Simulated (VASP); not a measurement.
# GW-BSE spectrum of Te2Mo, part 3 of 3

Wanted: the lowest vertical excitons of Te2Mo and its absorption. The cell has space group P6_3/mmc. The start is a cell from a database of measured crystal structures.

VASP 6.6.1, plane waves and PAW; the level of theory is named at each step.

So far, quasiparticle gap on the mesh (eV): step 4 (G0W0) 1.10.

## Step 5: BSE, Tamm-Dancoff

This step: BSE on G0W0 on PBE, no spin polarisation; plane waves and PAW (Te_GW, Mo_sv_GW) (VASP 6.6.1).

The Bethe-Salpeter equation adds the screened attraction of electron and hole to the quasiparticle pairs; ANTIRES = 0 leaves out the coupling to antiresonant pairs.

INCAR

```
SYSTEM = Te2Mo
PREC = Accurate
ENCUT = 370
ISMEAR = 0
SIGMA = 0.01
LREAL = .FALSE.
GGA = PE
NBANDS = 344
LASPH = .TRUE.
ALGO = BSE
NBANDSO = 4
NBANDSV = 4
OMEGAMAX = 25
NEDOS = 1000
CSHIFT = 0.1
PRECFOCK = Fast
LWAVE = .FALSE.
LCHARG = .FALSE.
ENCUTGW = 100
ANTIRES = 0
```

POSCAR

```
Te2Mo
1.0
    3.5182000000      0.0000000000      0.0000000000
   -1.7591000000      3.0468505756      0.0000000000
    0.0000000000      0.0000000000     13.9736000000
Te Mo
4 2
Direct
    0.3333333333      0.6666666667      0.6210000000
    0.6666666667      0.3333333333      0.1210000000
    0.3333333333      0.6666666667      0.8790000000
    0.6666666667      0.3333333333      0.3790000000
    0.3333333333      0.6666666667      0.2500000000
    0.6666666667      0.3333333333      0.7500000000
```

KPOINTS

```
Automatic mesh
0
Gamma
6 6 2
0 0 0
```

The projector-augmented-wave data sets are Te_GW and Mo_sv_GW (PBE family, release 64).

The run is started by

```
> mpirun -np 8 vasp_std
```

Log:

```text
[banner, memory and clock lines left out]
running    8 mpi-ranks, on    1 nodes
 distrk:  each k-point on    8 cores,    1 groups
 distr:  one band on    1 cores,    8 groups

 POSCAR found type information on POSCAR TeMo
 POSCAR found :  2 types and       6 ions
|                                                                             |
|           W    W    AA    RRRRR   N    N  II  N    N   GGGG   !!!           |
|           W    W   A  A   R    R  NN   N  II  NN   N  G    G  !!!           |
|           W    W  A    A  R    R  N N  N  II  N N  N  G       !!!           |
|           W WW W  AAAAAA  RRRRR   N  N N  II  N  N N  G  GGG   !            |
|           WW  WW  A    A  R   R   N   NN  II  N   NN  G    G                |
|           W    W  A    A  R    R  N    N  II  N    N   GGGG   !!!           |
|                                                                             |
|     For optimal performance we recommend to set                             |
|       NCORE = 2 up to number-of-cores-per-socket                            |
|     NCORE specifies how many cores store one orbital (NPAR=cpu/NCORE).      |
|     This setting can greatly improve the performance of VASP for DFT.       |
|     The default, NCORE=1 might be grossly inefficient on modern             |
|     multi-core architectures or massively parallel machines. Do your [...]  |
|     Unfortunately you need to use the default for GW and RPA                |
|     calculations (for HF NCORE is supported but not extensively tested      |
|     yet).                                                                   |
|                                                                             |

|                                                                             |
|           W    W    AA    RRRRR   N    N  II  N    N   GGGG   !!!           |
|           W    W   A  A   R    R  NN   N  II  NN   N  G    G  !!!           |
|           W    W  A    A  R    R  N N  N  II  N N  N  G       !!!           |
|           W WW W  AAAAAA  RRRRR   N  N N  II  N  N N  G  GGG   !            |
|           WW  WW  A    A  R   R   N   NN  II  N   NN  G    G                |
|           W    W  A    A  R    R  N    N  II  N    N   GGGG   !!!           |
|                                                                             |
|     The default for ENCUTGWSOFT is different in this version of VASP.       |
|     please manually set ENCUTGWSOFT =100 in the INCAR file.                 |
|                                                                             |

 LDA part: xc-table for (Slater+PW92), standard interpolation
 found WAVECAR, reading the header
 POSCAR, INCAR and KPOINTS ok, starting setup
 FFT: planning ... GRIDC
[... 24 lines left out ...]
 reading now WFULL0007.tmp
 reading now WFULL0008.tmp
 reading now WFULL0009.tmp
 reading now WFULL0010.tmp
 reading now WFULL0011.tmp
 reading now WFULL0012.tmp
 reading now WFULL0013.tmp
 reading now WFULL0014.tmp
 parallelization over k-points
 Using distributed matrix
 Using distributed eigensolver
 allocating two-electron 4 orbital integral table    4    4    4    4
 BSE setting up matrix
 available memory per node:     67.98 GB, setting MAXMEM to     69610
 Calculate matrix elements of the BSE Hamiltonian:
 Workload is divided into blocks of two-electron 4 orbital integrals computed in
  parallel.
 Each block/integral has dimensions  of (   4,   4,   4,   4) orbitals
 Total number of blocks/integrals:                 2628
 Number of spins:                                     1
 Number of kpoints:                                  72
 Spin channel:                                        1
  Number of blocks of unoccupied bands:               1
  Number of blocks of occupied bands:                 1
 Number of rows/columns of blocks:                   72

                                                        Time (sec)
               Integrals                 Ranks       Real         CPU
  [         1 -        576/      2628]     8         2.17        0.00
  [       577 -       1152/      2628]     8         4.40        0.00
  [      1153 -       1728/      2628]     8         6.54        0.00
  [      1729 -       2304/      2628]     8         8.69        0.00
  [      2305 -       2592/      2628]     8         9.76        0.00
  [      2593 -       2628/      2628]     8        10.01        0.00

 BSE redistributing all elements
 BSE diagonalizing matrix PDSYEVX_ZHEEVX_DESC
 BSE calculating oscillator strength
```

Run time: 14 s. Hardware: 8 MPI ranks of Intel Xeon Platinum 8259CL at 2.50GHz (Skylake/Cascade Lake), shared host; peak memory 3.9 GiB.

From OUTCAR (step 5):

```text
   NELECT =      52.0000    total number of electrons

 E-fermi :   8.7968

[... 9 parts as in an earlier step ...]

[... 1 further part left out ...]
```

Numbers from this step:

```
lowest excitation : 1.318 eV
```

The imaginary dielectric function has structure finer than the step of the table below, so its rows give means over 1 eV, whole bins alone (the curve runs from 0 to 25 eV). Peaks (eV: height): xx 2.1: 17.6, 2.8: 26.5; zz 1.4: 2.63, 2.2: 10.7, 2.4: 8.26, 3.4: 5.94, 3.9: 8.39.

From 4 filled and 4 empty bands alone, without any pair above OMEGAMAX = 25 eV, so strength is missing wherever others contribute; lines are broadened by CSHIFT, which also makes the tail under the first line. Imaginary dielectric function against photon energy; means over each step:

| photon energy (eV) | xx | zz |
| --- | --- | --- |
| 1 | 3.65 | 0.736 |
| 2 | 12.0 | 4.42 |
| 3 | 15.6 | 5.24 |
| 4 | 4.39 | 3.95 |
| 5 | 0.407 | 0.209 |
| 6 | 0.110 | 0.0578 |
| 7 | 0.0558 | 0.0277 |
| 8 | 0.0328 | 0.0160 |
| 9 | 0.0214 | 0.0103 |
| 10 | 0.0149 | 0.00705 |
| 11 | 0.0108 | 0.00507 |
| 12 | 0.00808 | 0.00378 |
| 13 | 0.00624 | 0.00290 |
| 14 | 0.00491 | 0.00228 |
| 15 | 0.00395 | 0.00183 |
| 16 | 0.00323 | 0.00149 |
| 17 | 0.00266 | 0.00123 |
| 18 | 0.00223 | 0.00103 |

Some of the lowest 40 states alone, with states under 2.5 meV apart joined, scaled to the strongest line shown. Exciton lines, with heights relative to the strongest:

| position (eV) | lines merged | oscillator strength |
| --- | --- | --- |
| 1.318 | 4 | 100 |
| 1.351 | 1 | 0.0 |
| 1.357 | 1 | 14 |
| 1.501 | 4 | 58 |
| 1.531 | 4 | 0.0 |
| 1.641 | 1 | 0.0 |
| 1.649 | 4 | 5.5 |
| 1.669 | 1 | 0.0 |
| 1.701 | 5 | 41 |
| 1.714 | 1 | 0.0 |
| 1.753 | 6 | 19 |
| 1.765 | 4 | 2.2 |
| 1.775 | 1 | 0.0 |
| 1.781 | 1 | 0.0 |

The lowest excitation lies at 1.318 eV, -135 meV against the direct gap of these orbitals, a distance that this coarse mesh makes far too large. Peak heights aren't converged with the mesh, least of all at the onset.

## Step 6: Without the electron-hole attraction

This step: BSE on G0W0 on PBE, without the electron-hole attraction, no spin polarisation; plane waves and PAW (Te_GW, Mo_sv_GW) (VASP 6.6.1).

LADDER = .FALSE. removes the attraction and keeps the local fields, which shows what the attraction does.

Changes to INCAR since step 5:

```diff
@@ -20 +20,2 @@
 ANTIRES = 0
+LADDER = .FALSE.
```

POSCAR is that of step 5.

KPOINTS is that of step 5.

The run is started by

```
> mpirun -np 8 vasp_std
```

Log:

```text
[banner, memory and clock lines left out]
 LDA part: xc-table for (Slater+PW92), standard interpolation
 found WAVECAR, reading the header
 POSCAR, INCAR and KPOINTS ok, starting setup
 FFT: planning ... GRIDC
 FFT: planning ... GRID_SOFT
 FFT: planning ... GRID
 reading WAVECAR
 the WAVECAR file was read successfully
 initial charge from wavefunction
 available memory per node:     68.88 GB, setting MAXMEM to     70530

 Doing            0  frequencies on each core in blocks of            0
 parallelization over k-points
 Using distributed matrix
 Using distributed eigensolver
 allocating two-electron 4 orbital integral table    4    4    4    4
 BSE setting up matrix
 available memory per node:     68.72 GB, setting MAXMEM to     70368
 Calculate matrix elements of the BSE Hamiltonian:
 Workload is divided into blocks of two-electron 4 orbital integrals computed in
  parallel.
 Each block/integral has dimensions  of (   4,   4,   4,   4) orbitals
 Total number of blocks/integrals:                 2628
 Number of spins:                                     1
 Number of kpoints:                                  72
 Spin channel:                                        1
  Number of blocks of unoccupied bands:               1
  Number of blocks of occupied bands:                 1
 Number of rows/columns of blocks:                   72

                                                        Time (sec)
               Integrals                 Ranks       Real         CPU
  [         1 -        576/      2628]     8         1.22        0.00
  [       577 -       1152/      2628]     8         2.44        0.00
  [      1153 -       1728/      2628]     8         3.66        0.00
  [      1729 -       2304/      2628]     8         4.87        0.00
  [      2305 -       2592/      2628]     8         5.47        0.00
  [      2593 -       2628/      2628]     8         5.61        0.00

[... 7 parts as in an earlier step ...]
```

The job ended after 9.6 s (8 MPI ranks; peak memory 2.9 GiB).

From OUTCAR (step 6):

```text
   NELECT =      52.0000    total number of electrons

 E-fermi :   8.7968

[... 9 parts as in an earlier step ...]

[... 1 further part left out ...]
```

This step gave:

| Property | Result |
| --- | --- |
| lowest excitation | 1.460 eV |

The imaginary dielectric function has structure finer than the step of the table below, so its rows give means over 0.5 eV, whole bins alone (the curve runs from 0 to 25 eV). Peaks (eV: height): xx 2.30: 17.2, 3.25: 25.5; zz 1.50: 2.35, 2.30: 9.55, 2.63: 7.60, 3.55: 6.03, 4.05: 7.11.

From 4 filled and 4 empty bands alone, without any pair above OMEGAMAX = 25 eV, so strength is missing wherever others contribute; lines are broadened by CSHIFT, which also makes the tail under the first line. The imaginary dielectric function by photon energy; means over each step:

| photon energy (eV) | xx | zz |
| --- | --- | --- |
| 0.5 | 0.182 | 0.0593 |
| 1.0 | 0.678 | 0.222 |
| 1.5 | 5.48 | 1.30 |
| 2.0 | 8.79 | 2.26 |
| 2.5 | 13.2 | 7.19 |
| 3.0 | 19.9 | 5.84 |
| 3.5 | 14.0 | 4.67 |
| 4.0 | 6.97 | 5.09 |
| 4.5 | 2.56 | 2.16 |
| 5.0 | 0.632 | 0.269 |
| 5.5 | 0.229 | 0.116 |
| 6.0 | 0.138 | 0.0671 |
| 6.5 | 0.0956 | 0.0440 |
| 7.0 | 0.0685 | 0.0311 |
| 7.5 | 0.0504 | 0.0230 |
| 8.0 | 0.0391 | 0.0177 |
| 8.5 | 0.0310 | 0.0140 |
| 9.0 | 0.0252 | 0.0112 |
| 9.5 | 0.0207 | 0.00919 |
| 10.0 | 0.0173 | 0.00765 |
| 10.5 | 0.0146 | 0.00646 |
| 11.0 | 0.0125 | 0.00549 |
| 11.5 | 0.0108 | 0.00472 |
| 12.0 | 0.00934 | 0.00408 |
| 12.5 | 0.00816 | 0.00356 |
| 13.0 | 0.00717 | 0.00314 |
| 13.5 | 0.00634 | 0.00276 |
| 14.0 | 0.00565 | 0.00244 |
| 14.5 | 0.00504 | 0.00218 |
| 15.0 | 0.00453 | 0.00197 |
| 15.5 | 0.00409 | 0.00177 |
| 16.0 | 0.00369 | 0.00158 |
| 16.5 | 0.00333 | 0.00145 |
| 17.0 | 0.00304 | 0.00132 |
| 17.5 | 0.00279 | 0.00120 |
| 18.0 | 0.00254 | 0.00110 |
| 18.5 | 0.00233 | 0.00100 |
| 19.0 | 0.00215 | 9.1e-4 |

The lowest excitation lies at 1.460 eV, +141 meV against the Tamm-Dancoff singlet. Peak heights aren't converged with the mesh, least of all at the onset.

## Step 7: Independent quasiparticles

This step: BSE on G0W0 on PBE, independent quasiparticles, no spin polarisation; plane waves and PAW (Te_GW, Mo_sv_GW) (VASP 6.6.1).

With LADDER and LHARTREE off the pairs don't interact at all, so the lowest line must equal the direct gap.

Changes to INCAR since step 6:

```diff
@@ -21 +21,2 @@
 LADDER = .FALSE.
+LHARTREE = .FALSE.
```

POSCAR is that of step 6.

KPOINTS is that of step 6.

The run is started by

```
> mpirun -np 8 vasp_std
```

Log:

```text
[banner, memory and clock lines left out]
 LDA part: xc-table for (Slater+PW92), standard interpolation
 found WAVECAR, reading the header
 POSCAR, INCAR and KPOINTS ok, starting setup
 FFT: planning ... GRIDC
 FFT: planning ... GRID_SOFT
 FFT: planning ... GRID
 reading WAVECAR
 the WAVECAR file was read successfully
 initial charge from wavefunction
 available memory per node:     68.89 GB, setting MAXMEM to     70538

 Doing            0  frequencies on each core in blocks of            0
 parallelization over k-points
 Using distributed matrix
 Using distributed eigensolver
 allocating two-electron 4 orbital integral table    4    4    4    4
 BSE setting up matrix
 available memory per node:     68.72 GB, setting MAXMEM to     70373
 Calculate matrix elements of the BSE Hamiltonian:
 Workload is divided into blocks of two-electron 4 orbital integrals computed in
  parallel.
 Each block/integral has dimensions  of (   4,   4,   4,   4) orbitals
 Total number of blocks/integrals:                 2628
 Number of spins:                                     1
 Number of kpoints:                                  72
 Spin channel:                                        1
  Number of blocks of unoccupied bands:               1
  Number of blocks of occupied bands:                 1
 Number of rows/columns of blocks:                   72

                                                        Time (sec)
               Integrals                 Ranks       Real         CPU
  [         1 -        576/      2628]     8         0.13        0.00
  [       577 -       1152/      2628]     8         0.27        0.00
  [      1153 -       1728/      2628]     8         0.40        0.00
  [      1729 -       2304/      2628]     8         0.53        0.00
  [      2305 -       2592/      2628]     8         0.60        0.00
  [      2593 -       2628/      2628]     8         0.61        0.00

[... 7 parts as in an earlier step ...]
```

Wall time 4.4 s (8 MPI ranks); peak memory 2.9 GiB; 26 s of CPU time.

From OUTCAR (step 7):

```text
   NELECT =      52.0000    total number of electrons

 E-fermi :   8.7968

[... 9 parts as in an earlier step ...]

[... 1 further part left out ...]
```

Numbers from this step:

```
lowest excitation : 1.454 eV
```

The imaginary dielectric function has structure finer than the step of the table below, so its rows give means over 1 eV, whole bins alone (the curve runs from 0 to 25 eV). Peaks (eV: height): xx 2.3: 18.6, 3.2: 23.1, 4.1: 8.54; zz 1.5: 2.43, 2.3: 9.72, 2.6: 7.76, 2.8: 7.61, 3.6: 7.29, 4.0: 8.14.

From 4 filled and 4 empty bands alone, without any pair above OMEGAMAX = 25 eV, so strength is missing wherever others contribute; lines are broadened by CSHIFT, which also makes the tail under the first line. The imaginary dielectric function by photon energy; means over each step:

| photon energy (eV) | xx | zz |
| --- | --- | --- |
| 1 | 1.72 | 0.497 |
| 2 | 11.2 | 3.40 |
| 3 | 16.5 | 5.70 |
| 4 | 6.23 | 4.72 |
| 5 | 0.647 | 0.256 |
| 6 | 0.135 | 0.0641 |
| 7 | 0.0646 | 0.0301 |
| 8 | 0.0376 | 0.0172 |
| 9 | 0.0242 | 0.0110 |
| 10 | 0.0167 | 0.00748 |
| 11 | 0.0120 | 0.00537 |
| 12 | 0.00899 | 0.00400 |
| 13 | 0.00692 | 0.00307 |
| 14 | 0.00545 | 0.00241 |
| 15 | 0.00435 | 0.00192 |
| 16 | 0.00354 | 0.00157 |
| 17 | 0.00293 | 0.00129 |
| 18 | 0.00246 | 0.00108 |
| 19 | 0.00207 | 9.1e-4 |

The lowest excitation lies at 1.454 eV, +135 meV against the Tamm-Dancoff singlet. Peak heights aren't converged with the mesh, least of all at the onset.

## Step 8: Summary

This step: BSE on G0W0 on PBE; plane waves and PAW (VASP 6.6.1).

This step runs nothing: it gathers the runs above.

Cost is wall time times ranks on a shared host, for this step alone, without the steps before it. Excitations by level:

| level | first excitation (eV) | cost (core minutes) |
| --- | --- | --- |
| BSE, Tamm-Dancoff | 1.318 | 1.89 |
| without the electron-hole attraction | 1.46 | 1.28 |
| independent quasiparticles | 1.454 | 0.59 |

## Step 9: Results

| Quantity | Value |
| --- | --- |
| BSE, Tamm-Dancoff | lowest vertical excitation 1.318 eV; direct gap 1.454 eV |
| without the electron-hole attraction | lowest vertical excitation 1.460 eV; direct gap 1.454 eV |
| independent quasiparticles | lowest vertical excitation 1.454 eV; direct gap 1.454 eV |

In words: The Bethe-Salpeter equation puts the lowest vertical singlet excitation at 1.318 eV, 0.14 eV below the direct gap of 1.454 eV; the states within 10 meV of it carry 100 % of the strength of the strongest such group among the lowest 40 states. The attraction moves the centre of weight of eps2 xx over the computed range by -0.32 eV against the run without the attraction, a shift that holds the same mesh error. The binding energy was not obtained: in a well-screened crystal the exciton spreads over many cells, and on this mesh its distance from the gap is set by the mesh and is far too large. On such a mesh the heights of single peaks aren't converged either. Bands, response cutoff and mesh of the GW step weren't tested in this session. Only vertical pairs enter; the least gap on the mesh is indirect, 1.100 eV, and its phonon-assisted absorption is absent. Only the bands set by NBANDSO and NBANDSV form pairs, and any pair above OMEGAMAX = 25 eV is dropped, so the spectrum is that of this window; the window can cut degenerate bands, and the ratio of directions in the curves is that of the window, not of the crystal. VASP warned in the GW step that its automatic frequency mesh may not suit quasiparticle energies. Spin-orbit coupling is left out; with Te and Mo in the cell it can split or shift band edges, by an amount that depends on which atoms form them and isn't tested here. The atoms weren't relaxed and carry forces of up to 0.17 eV/Å at PBE in the first static run, so the numbers belong to the given coordinates, and a relaxation would change them. Not tabulated here, as repeats of values shown or as unfit to read for their mesh, reference level or band range: eps2 curves (empty bands); eps1 curves and static values (BSE, empty bands, independent quasiparticles, without the electron-hole attraction); exciton binding energies (BSE); line lists of runs without attraction (independent quasiparticles, without the electron-hole attraction).

## Rerun on a finer frequency grid

One thing was left open. The log of the G0W0 run says:

```text
|     Automatic setting of frequency mesh for GW failed. Frequency mesh       |
|     properly not suitable for determining QP energies. Consider             |
|     increasing number of kpoints.                                           |
```

NOMEGA = 48 has to cover frequencies up to 202 eV, and near 10 eV its points are 0.77 eV apart. Its first step, 0.90 eV, is too large beside a starting gap of 0.82 eV. The warning suggests more k points, but the grid itself can be refined on the same mesh. Unless CSHIFT is set, fewer frequencies also mean a wider broadening of the response, and a wide broadening shifts the quasiparticle levels.

The rerun takes more frequencies, sets the end of the grid's dense part (OMEGAMAX), and fixes CSHIFT so that grid and broadening can be tested one at a time. After a fresh ground state and empty bands, the GW step runs with these changes:

```diff
-NOMEGA = 48
+NOMEGA = 384
+MAXMEM = 1400
+OMEGAMAX = 30
+CSHIFT = 0.2
```

MAXMEM only caps each rank's memory. Started by `mpirun -np 8 vasp_std`, it gives these band edges in OUTCAR:

```text
 k-point   1 :       0.0000    0.0000    0.0000
  band No.  KS-energies  QP-energies   sigma(KS)   V_xc(KS)     V^pw_x(r,r')   Z            occupation Imag(sigma)
    ...
     26       8.1244       8.2803     -15.1144     -15.3304     -15.6233       0.7221       2.0000       0.0172
    ...
 k-point   5 :       0.1667    0.1667    0.0000
  band No.  KS-energies  QP-energies   sigma(KS)   V_xc(KS)     V^pw_x(r,r')   Z            occupation Imag(sigma)
    ...
     27       8.9451       9.2478     -13.4012     -13.8139     -10.0852       0.7332       0.0000      -0.0403
```

All runs of the test:

| run | NOMEGA | OMEGAMAX (eV) | CSHIFT (eV) | spacing near 10 eV (eV) | grid warning | gap (eV) | wall time |
| --- | --- | --- | --- | --- | --- | --- | --- |
| first run | 48 | default | default | 0.77 | yes | 1.100 | 21 min |
| the same again | 48 | default | default | 0.77 | yes | 1.100 | 21 min |
| test | 192 | 30 | 0.4 | 0.30 | no | 0.980 | 22 min |
| test | 192 | 30 | 0.2 | 0.30 | no | 0.966 | 22 min |
| rerun | 384 | 30 | 0.2 | 0.15 | no | 0.967 | 21 min |

Doubling the grid from 192 to 384 points moves the gap by 2 meV, and the warning is gone. Halving the broadening from 0.4 to 0.2 eV moves it by 15 meV. That leaves about 0.02 eV of doubt from the frequency integration. Differences are taken before rounding. The first run was on 8 MPI ranks of Intel Xeon Platinum 8259CL at 2.50GHz (Skylake/Cascade Lake), shared host. The new runs used another build of VASP 6.6.1, on 8 MPI ranks of AMD EPYC (Zen 4) in a virtual machine, shared host.

The Bethe-Salpeter steps read the quasiparticle levels and the screening, so they were run again on the new ones:

| step | lowest excitation, first (eV) | rerun (eV) | below the direct gap, first (eV) | below it, rerun (eV) | wall time |
| --- | --- | --- | --- | --- | --- |
| BSE, Tamm-Dancoff | 1.318 | 1.210 | 0.135 | 0.106 | 14 s → 17 s |
| without the electron-hole attraction | 1.460 | 1.322 | -0.006 | -0.006 | 9.6 s → 12 s |
| independent quasiparticles | 1.454 | 1.316 | 0.000 | 0.000 | 4.4 s → 5 s |

The quasiparticle gap on this mesh is 0.97 eV, not 1.10 eV: the first grid put it 0.13 eV (14 %) too high. The smallest direct gap goes from 1.45 to 1.32 eV. Anything else that rests on VASP's first quasiparticle levels still carries the first grid's error. Convergence in the bands, the response cutoff and the k mesh is a separate matter, which this test doesn't settle.

[Lines on the potential files, build, host, timing and source positions are cut from VASP's logs without a mark.]

[Logs are printed without paths, hosts, clocks, repeated set-up lines and the standing remarks that a program may print on its own settings, such as how far it seeks lower states.]

[Hosts, paths, dates, database ids (printed as entryN), source tags and the programs' standing remarks are cut or masked in the printed files.]

[Pressures printed for these runs are not shown converged in the cutoff: they can be off by several GPa and have the wrong sign.]
